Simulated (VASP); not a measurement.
# Mg (R-3m) in VASP: further runs

Mg is run at these levels: LDA; tasks: single point.

Everything below comes from runs of VASP 6.6.1. Logs are shortened: lines on timing, memory, paths and dates and some standing lists are left out, and cuts for length are marked.

### 1 The cell of the first run

Symmetry: R-3m, No. 166, trigonal system. The conventional cell has a = 3.149 Å, b = 3.149 Å, c = 7.613 Å, α = 90.00°, β = 90.00°, γ = 120.00°. Within 4.1 Å of Mg (site symmetry -3m) lie 12 Mg at 3.12 to 3.15 Å.

This isn't the form of Mg at room conditions, which is hcp.

### 2 Single point, LDA

INCAR reads:

```
SYSTEM = Mg
PREC     = Accurate       ! precision mode
ENCUT    = 750            ! plane-wave cutoff, eV
EDIFF    = 1E-6           ! SCF threshold, eV
ISMEAR   = -1             ! smearing method
SIGMA    = 0.1            ! smearing width, eV
LREAL    = .FALSE.        ! projectors in reciprocal space
LASPH    = .TRUE.         ! aspherical terms in the spheres
NELM     = 120            ! most SCF steps
ALGO     = Normal         ! electronic algorithm
ISIF     = 2              ! what is computed and relaxed
LWAVE    = .FALSE.        ! write WAVECAR
LCHARG   = .FALSE.        ! write CHGCAR
ISYM     = 0            
NBANDS   = 11             ! bands
GGA_COMPAT= .FALSE.
```

KPOINTS reads:

```
Automatic mesh
0
Gamma
  11 11 11
  0.5 0.5 0.5
```

POSCAR reads:

```
Mg
1.0
    3.1217751341     -0.0159352949     -0.0112679551
    1.5470871968      2.7115042185     -0.0112679551
    1.5470871968      0.8932112095      2.5601866785
Mg
1
Direct
    0.0000000000      0.0000000000      0.0000000000
```

Potentials or basis: VASP PAW LDA potentials, release 64 (Mg_sv).

Run with:

```console
cat potpaw_LDA.64/Mg_sv/POTCAR > POTCAR
mpirun -np 1 vasp_std > vasp.out
```

OUTCAR:

```text
SYSTEM = Mg
   PREC = Accurate
   ENCUT = 750
   EDIFF = 1E-6
   ISMEAR = -1
   LREAL = .FALSE.
   LASPH = .TRUE.
   NELM = 120
   ISIF = 2
   ISYM = 0

 ion  position               nearest neighbor table
   1  0.000  0.000  0.000-

IMPORTANT INFORMATION: All symmetrisations will be switched off!
NOSYMM: (Re-)initialisation of all symmetry stuff for point group C_1.

----------------------------------------------------------------------------------------

                                     Primitive cell

  volume of cell :      21.7977

  direct lattice vectors                    reciprocal lattice vectors
     3.121775134 -0.015935295 -0.011267955     0.318933131 -0.182508115 -0.129052726
     1.547087197  2.711504219 -0.011267955     0.001409901  0.367458252 -0.129052726
     1.547087197  0.893211209  2.560186679     0.001409901  0.000814007  0.389460537

  length of vectors
     3.121836141  3.121836141  3.121836140     0.389463940  0.389463940  0.389463940

  position of ions in fractional coordinates (direct lattice)
     0.000000000  0.000000000  0.000000000

  ion indices of the primitive-cell ions
   primitive index   ion index
                 1           1

----------------------------------------------------------------------------------------

 KPOINTS: Automatic mesh

Automatic generation of k-mesh.
 Grid dimensions read from file:
 generate k-points for:   11   11   11

 Generating k-lattice:

  Cartesian coordinates                     Fractional coordinates (reciprocal lattice)
     0.028993921 -0.016591647 -0.011732066     0.090909091  0.000000000  0.000000000
     0.000128173  0.033405296 -0.011732066     0.000000000  0.090909091 -0.000000000
     0.000128173  0.000074001  0.035405503     0.000000000  0.000000000  0.090909091

  Length of vectors
     0.035405813  0.035405813  0.035405813

  Shift w.r.t. Gamma in fractional coordinates (k-lattice)
     0.500000000  0.500000000  0.500000000

 Subroutine IBZKPT returns following result:
 ===========================================

 Found    666 irreducible k-points:

 Following reciprocal coordinates:
            Coordinates               Weight
  0.045455  0.045455  0.045455      2.000000
  0.136364  0.045455  0.045455      2.000000
  0.045455  0.136364  0.045455      2.000000
  0.045455  0.045455  0.136364      2.000000
  0.227273  0.045455  0.045455      2.000000
  0.045455  0.227273  0.045455      2.000000
[... 16 lines left out ...]
 -0.227273  0.045455  0.045455      2.000000
  0.045455 -0.227273  0.045455      2.000000
 [... further k-points ...]
   k-points           NKPTS =    666   k-points in BZ     NKDIM =    666   number of bands    NBANDS=     11
   number of dos      NEDOS =    301   number of ions     NIONS =      1
   total plane-waves  NPLWV =  21952
   dimension x,y,z NGX =    28 NGY =   28 NGZ =   28
   dimension x,y,z NGXF=    56 NGYF=   56 NGZF=   56
   ions per type =               1
   NGX,Y,Z   is equivalent  to a cutoff of  14.91, 14.91, 14.91 a.u.
   NGXF,Y,Z  is equivalent  to a cutoff of  29.82, 29.82, 29.82 a.u.
 SYSTEM =  Mg
   PREC   = accura    normal or accurate (medium, high low for compatibility)
   ISTART =      0    job   : 0-new  1-cont  2-samecut
   ICHARG =      2    charge: 1-file 2-atom 10-const
   ISPIN  =      1    spin polarized calculation?
   LNONCOLLINEAR =      F non collinear calculations
   LSORBIT =      F    spin-orbit coupling
   LASPH  =      T    aspherical Exc in radial PAW
   ENCUT  =  750.0 eV  55.12 Ry    7.42 a.u.   6.97  6.97  6.97*2*pi/ulx,y,z
   NELM   =    120;   NELMIN=  2; NELMDL= -5     # of ELM steps
   EDIFF  = 0.1E-05   stopping-criterion for ELM
   LREAL  =      F    real-space projection
   EDIFFG = 0.1E-04   stopping-criterion for IOM
   NSW    =      0    number of steps for IOM
   IBRION =     -1    ionic relax: 0-MD 1-quasi-New 2-CG
   NFREE  =      0    steps in history (QN), initial steepest desc. (CG)
   ISIF   =      2    stress and relaxation
   ISYM   =      0    0-nonsym 1-usesym 2-fastsym
   POTIM  = 0.5000    time-step for ionic-motion
   TEBEG  =    0.0;   TEEND  =   0.0 temperature during run
   PSTRESS=    0.0 pullay stress
   NELECT =      10.0000    total number of electrons
   NUPDOWN=      -1.0000    fix difference up-down
   EMIN   =  10.00;   EMAX   =-10.00  energy-range for DOS
   EFERMI =   0.00;   METHOD = LEGACY
   ISMEAR =    -1;   SIGMA  =   0.10  broadening in eV -4-tet -1-fermi 0-gaus
   EFERMI_NEDOS =   21; number of points for ismear=-14 and -15
   IALGO  =     38    algorithm
   IMIX   =      4    mixing-type and parameters
     AMIX     =   0.40;   BMIX     =  1.00
     AMIX_MAG =   1.60;   BMIX_MAG =  1.00
  volume/ion in A,a.u.               =      21.80       147.10
  Fermi-wavevector in a.u.,A,eV,Ry     =   1.262615  2.385997 21.690368  1.594197
  Thomas-Fermi vector in A             =   2.396014
   LORBIT       =      0    0 simple, 1 ext, 2 COOP (PROOUT), +10 PAW based schemes
   GGA     = CA    functional components
   LHFCALC =     F    Hartree Fock is set to
   AEXX    =    0.0000 exact exchange contribution
   IVDW    =     0    specifies the selected vdW correction
   LEPSILON=     F    determine dielectric tensor
   LRPA    =     F    only Hartree local field effects (RPA)
 non-spin polarized calculation
  energy-cutoff  :      750.00
  volume of cell :       21.80
 maximum number of plane-waves:      1035
   NGX = 13   NGY = 13   NGZ = 13

 number of electron      10.0000000 magnetization

 number of electron       9.9999999 magnetization

 Free energy of the ion-electron system (eV)
  ---------------------------------------------------
  ext. energy  EPLUGINS =         0.00000000
  ---------------------------------------------------
  free energy    TOTEN  =        -1.76574171 eV

  energy without entropy =       -1.75183616  energy(sigma->0) =       -1.75878893

 E-fermi :   2.4635     XC(G=0):  -9.1387

 val. band max:        2.4390197724   @ k =  -0.4091   0.4091   0.0455
 cond. band min:       2.5653485255   @ k =   0.5000   0.1364   0.0455
 fundamental gap:      0.1263287531
 Fermi energy:         2.4634898601

 k-point     1 :       0.0455    0.0455    0.0455
  band No.  band energies     occupation
      1     -72.6422      2.00000
      2     -40.1161      2.00000
      3     -40.1161      2.00000
      4     -40.1149      2.00000
      5      -4.6045      2.00000
      6      14.4882      0.00000
      7      14.8528      0.00000
      8      14.8528      0.00000
      9      17.2468      0.00000
     10      17.2468      0.00000
     11      17.2510      0.00000

 k-point     2 :       0.1364    0.0455    0.0455
  band No.  band energies     occupation
      1     -72.6419      2.00000
      2     -40.1205      2.00000
      3     -40.1164      2.00000
      4     -40.1160      2.00000
      5      -4.3511      2.00000
      6      12.1520      0.00000
      7      13.8826      0.00000
      8      15.1125      0.00000
      9      17.3306      0.00000
     10      17.4089      0.00000
     11      18.4766      0.00000

 k-point     3 :       0.0455    0.1364    0.0455
  band No.  band energies     occupation
      1     -72.6419      2.00000
      2     -40.1205      2.00000
      3     -40.1164      2.00000
      4     -40.1160      2.00000
      5      -4.3511      2.00000
      6      12.1520      0.00000
      7      13.8826      0.00000
      8      15.1125      0.00000
      9      17.3306      0.00000
     10      17.4089      0.00000
     11      18.4766      0.00000

 k-point     4 :       0.0455    0.0455    0.1364
  band No.  band energies     occupation
      1     -72.6419      2.00000
      2     -40.1205      2.00000
      3     -40.1164      2.00000
      4     -40.1160      2.00000
      5      -4.3511      2.00000
      6      12.1520      0.00000
      7      13.8826      0.00000
      8      15.1125      0.00000
      9      17.3306      0.00000
     10      17.4089      0.00000
     11      18.4766      0.00000

 k-point     5 :       0.2273    0.0455    0.0455
  band No.  band energies     occupation
      1     -72.6411      2.00000
      2     -40.1299      2.00000
      3     -40.1176      2.00000
      4     -40.1176      2.00000
      5      -3.7229      2.00000
      6       9.1676      0.00000
      7      13.2881      0.00000
      8      14.8086      0.00000
      9      16.9910      0.00000
     10      17.3917      0.00000
     11      18.4986      0.00000
[... 211 lines left out ...]
 k-point    21 :       0.0455   -0.3182    0.0455
  band No.  band energies     occupation
      1     -72.6394      2.00000
      2     -40.1476      2.00000
      3     -40.1211      2.00000
      4     -40.1195      2.00000
      5      -1.8796      2.00000
      6       4.6762      0.00000
      7      13.0115      0.00000
      8      13.8995      0.00000
      9      15.1099      0.00000
     10      16.7392      0.00000
     11      17.1967      0.00000

 k-point    22 :       0.0455    0.0455   -0.3182
  band No.  band energies     occupation
      1     -72.6394      2.00000
      2     -40.1476      2.00000
      3     -40.1211      2.00000
      4     -40.1195      2.00000
      5      -1.8796      2.00000
      6       4.6762      0.00000
      7      13.0115      0.00000
      8      13.8995      0.00000
      9      15.1099      0.00000
     10      16.7392      0.00000
     11      17.1967      0.00000

 k-point    23 :      -0.2273    0.0455    0.0455
  band No.  band energies     occupation
      1     -72.6404      2.00000
      2     -40.1371      2.00000
      3     -40.1197      2.00000
      4     -40.1176      2.00000
      5      -3.1083      2.00000
      6       7.2955      0.00000
      7      13.1002      0.00000
      8      14.0964      0.00000
      9      16.2132      0.00000
     10      17.3147      0.00000
     11      17.9705      0.00000

 k-point    24 :       0.0455   -0.2273    0.0455
  band No.  band energies     occupation
      1     -72.6404      2.00000
      2     -40.1371      2.00000
      3     -40.1197      2.00000
      4     -40.1176      2.00000
      5      -3.1083      2.00000
      6       7.2955      0.00000
      7      13.1002      0.00000
      8      14.0964      0.00000
      9      16.2132      0.00000
     10      17.3147      0.00000
     11      17.9705      0.00000

 [... further k-points ...]
[... 5 lines left out ...]
  --------------------------------------------------------------------------------------
  -------------------------------------------------------------------------------------
  Total       -0.1350170     -0.1359219     -0.1361396      0.0007800      0.0003216      0.0005477
  in kB       -9.9240210     -9.9905323    -10.0065345      0.0573282      0.0236411      0.0402567
  external PRESSURE =      -9.9736959 kB  Pullay stress =       0.0000000 kB

 VOLUME and BASIS-vectors are now :
 -----------------------------------------------------------------------------
  energy-cutoff  :      750.00
  volume of cell :       21.80
      direct lattice vectors                 reciprocal lattice vectors
     3.121775134 -0.015935295 -0.011267955     0.318933131 -0.182508115 -0.129052726
     1.547087197  2.711504219 -0.011267955     0.001409901  0.367458252 -0.129052726
     1.547087197  0.893211209  2.560186679     0.001409901  0.000814007  0.389460537

 POSITION                                       TOTAL-FORCE (eV/Angst)
 -----------------------------------------------------------------------------------
      0.00000      0.00000      0.00000         0.000001      0.000001      0.000004
 -----------------------------------------------------------------------------------
    total drift:                                0.000001      0.000001      0.000004

  FREE ENERGIE OF THE ION-ELECTRON SYSTEM (eV)
  ---------------------------------------------------
  free  energy   TOTEN  =        -1.7657417070 eV

  energy  without entropy=       -1.7518361613  energy(sigma->0) =       -1.75878893
```

Wall time 65 s (1 thread of Intel Xeon 6975P-C (Granite Rapids), shared host); peak memory 0.34 GiB.

Results:

* Free energy: -1.7657 eV
* Pressure: -1.0 GPa
* Band gap on the k mesh: zero (bands 5 and 6 overlap by 2.27 eV)

### 3 Single point, LDA

Changes to INCAR since step 2:

```diff
@@ -2,3 +2,3 @@
 PREC     = Accurate       ! precision mode
-ENCUT    = 750            ! plane-wave cutoff, eV
+ENCUT    = 600            ! plane-wave cutoff, eV
 EDIFF    = 1E-6           ! SCF threshold, eV
```

KPOINTS is that of step 2.

POSCAR is that of step 2.

Potentials or basis: VASP PAW LDA potentials, release 64 (Mg_sv).

Run with:

```console
cat potpaw_LDA.64/Mg_sv/POTCAR > POTCAR
mpirun -np 1 vasp_std > vasp.out
```

It took 73 s on 1 thread of Intel Xeon 6975P-C (Granite Rapids), shared host; peak memory 0.27 GiB.

The run converged. Its results:

| Quantity | Value |
| --- | --- |
| Free energy | -1.7767 eV |
| Pressure | -0.3 GPa |
| Band gap on the k mesh | zero (bands 5 and 6 overlap by 2.26 eV) |

Levels at points of the mesh, in eV from the Fermi level:
```tsv
k point	band 2	band 3	band 4	band 5	band 6	band 7	band 8	band 9	band 10
(0.50, 0.50, 0.50)	-42.63	-42.59	-42.59	-1.67	-1.17	11.39	11.39	12.26	12.26
```

Caveat: the cutoff is under 1.25 times the usual one of these potentials, so pressure, stress and relaxed cells hold a basis-set (Pulay) error.

The «fundamental gap» in VASP's log is the distance between the sampled levels on either side of the Fermi energy, which even a metal has on a finite mesh.

A second look at the settings:

There is a fault in the input of one of the VASP runs behind these results (Mg, LDA, 11×11×11 mesh, Mg_sv). ENCUT = 600 eV leaves little margin over the default cutoff (ENMAX) of the Mg_sv potential. An incomplete basis shows most in the stress, where it acts as a false pressure (Pulay stress), and so also in a relaxed cell. The usual choice for stresses is about 1.3 times the largest ENMAX.

So the calculation was run again with this line in the INCAR, and nothing else changed:

```
ENCUT = 650
```

|  | first run | second run |
| --- | --- | --- |
| pressure (GPa) | -0.35 | -0.65 |

With the change the pressure falls by 0.30 GPa. As far as this setting goes, the second run's values are the better ones. The other settings and the input cell are as before, and weren't tested.

Both runs used VASP 6.6.1, the later one in a build with local bug fixes that don't change this comparison. The second took 59 s on one core of an Intel Xeon 6975P-C, on a shared host.
